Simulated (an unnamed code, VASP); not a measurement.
# What PBE and QSGW₀@PBE cost for AgCl

The system is a crystal of composition AgCl. A run at the QSGW₀@PBE level (4 atoms, 2×2×2 k mesh) took 11 min in VASP, with 4 MPI ranks on an AMD EPYC 7R43 (Zen 3).

Cell: 4 atoms, space group Cmcm, edges of 5.863, 5.863 and 3.924 Å, angles of 90°, 90° and 142.8°, 20.40 Å³ per atom. Single points, run with VASP 6.6.1. Settings: no spin polarisation.

| Method | Basis | k mesh | Gap (eV) | Pressure (GPa) | Largest force (eV/Å) | Wall time | Hardware | Notes |
| --- | --- | --- | --- | --- | --- | --- | --- | --- |
| PBE | PAW (Ag, Cl), 520 eV | 12×12×10 | 0.46 | 1.6 | 0.014 | 4.5 min | 1 MPI rank, AMD EPYC 9R45 (Zen 5) | also forces and stress |
| QSGW₀@PBE | PAW (Ag_GW, Cl_GW), 300 eV | 2×2×2 | 1.84 | – | – | 11 min | 4 MPI ranks, AMD EPYC 7R43 (Zen 3) | 200 bands; screening to 100 eV; 4 iterations; PRECFOCK = Fast |
| evGW₀@PBE | PAW (Ag_GW, Cl_GW), 300 eV | 2×2×2 | 1.83 | – | – | 5.4 min | 4 MPI ranks, AMD EPYC 7R43 (Zen 3) | 200 bands; screening to 100 eV; 4 iterations; PRECFOCK = Fast |

No ratio to PBE is drawn for QSGW₀@PBE or evGW₀@PBE, since the runs differ in hardware and settings. The 1.84 eV of QSGW₀@PBE is a quasiparticle gap; its starting point has 0.40 eV. Of the 5.4 min for evGW₀@PBE, the GW step itself took 4.7 min. A busy host probably lengthened the runs of QSGW₀@PBE and evGW₀@PBE.

Another cell: 4 atoms, space group Cmcm, edges of 5.860, 5.860 and 3.942 Å, angles of 90°, 90° and 142.9°, 20.40 Å³ per atom. Single points with forces, stress and bands on a path, run with the unnamed code. Settings: no spin polarisation. Each run used 2 threads of an Arm Neoverse V2.

| Method | Basis | k mesh | Gap (eV) | Pressure (GPa) | Largest force (eV/Å) | Notes |
| --- | --- | --- | --- | --- | --- | --- |
| PBE | PAW, 420 eV | 8×8×6 | 0.45 | 1.7 | 0.017 |  |
| r²SCAN | PAW, 500 eV | 8×8×6 | 1.01 | 0.0 | 0.004 | also fields on a grid |
| HSE06 | PAW, 420 eV | 6×6×4 | 1.87 | 1.4 | 0.104 | also fields on a grid |

No ratio to PBE is drawn for r²SCAN or HSE06, since the runs differ in settings.

Starting cell: 4 atoms, space group Cmcm, edges of 6.110, 6.110 and 3.894 Å, angles of 90°, 90° and 143.9°, 21.41 Å³ per atom. Relaxations of cell and atoms, computed with the unnamed code. Settings: a 6×6×6 k mesh; no spin polarisation. Each one ran with 2 threads of an Arm Neoverse V2.

| Method | Basis | Relaxed volume (Å³/atom) | Gap (eV) | Notes |
| --- | --- | --- | --- | --- |
| PBEsol | PAW, 420 eV | 19.32 | 0.34 |  |
| r²SCAN | PAW, 500 eV | 20.40 | 1.01 | also fields on a grid |

Each step of the QSGW₀@PBE run was launched with `mpirun -np 4 vasp_std > vasp.out`.

Times are wall-clock times, each measured once on a shared host, where other jobs can slow it. Gaps are read on the k mesh, which can miss the band edges. The 2×2×2 mesh is coarse, and a denser one would cost more. The results hold for the settings shown, and need not be converged.

Follow-up:

There is a warning in the output of one of the VASP runs behind these results (AgCl, GW on PBE, 2×2×2 mesh):

```
Automatic setting of frequency mesh for GW failed. Frequency mesh
properly not suitable for determining QP energies. Consider
increasing number of kpoints.
```

The frequency grid, with NOMEGA = 48 and OMEGAMAX left to VASP, is too coarse for a Kohn–Sham gap of 0.40 eV. The warning speaks of k-points, but it appears when OMEGAMAX/NOMEGA is more than about half the Kohn–Sham gap, and a denser frequency grid ends it on the same k mesh.

So the calculation was run again with these lines in the INCAR, all else as before:

```
NOMEGA = 176
OMEGAMAX = 30
```

The warning no longer appears. A third run, with NOMEGA = 272, tests whether that is enough.

|  | first run | second run | third run |
| --- | --- | --- | --- |
| quasiparticle gap (eV) | 1.84 | 1.80 | 1.78 |
| least direct quasiparticle gap (eV) | 3.39 | 3.37 | 3.35 |

The gap is not yet settled: the two finer grids differ by 0.02 eV. VASP's default broadening (CSHIFT) shrinks with the grid's spacing, so finer grids also sharpen the poles, and the three values, 1.78 to 1.84 eV, show the uncertainty from this source. The k mesh, the bands and the response cutoff are unchanged, so this says nothing about their convergence.

All runs used VASP 6.6.1, the later ones in a build with local bug fixes that don't change this comparison. The second took 10 min on one core of an Intel Xeon 6975P-C, on a shared host.

Launch command of the unnamed-code runs: `dft run input.yaml --threads 2 --pin off --max-ram 2211MiB --backend cpu --events-out ev --progress --plain --runs-dir out`
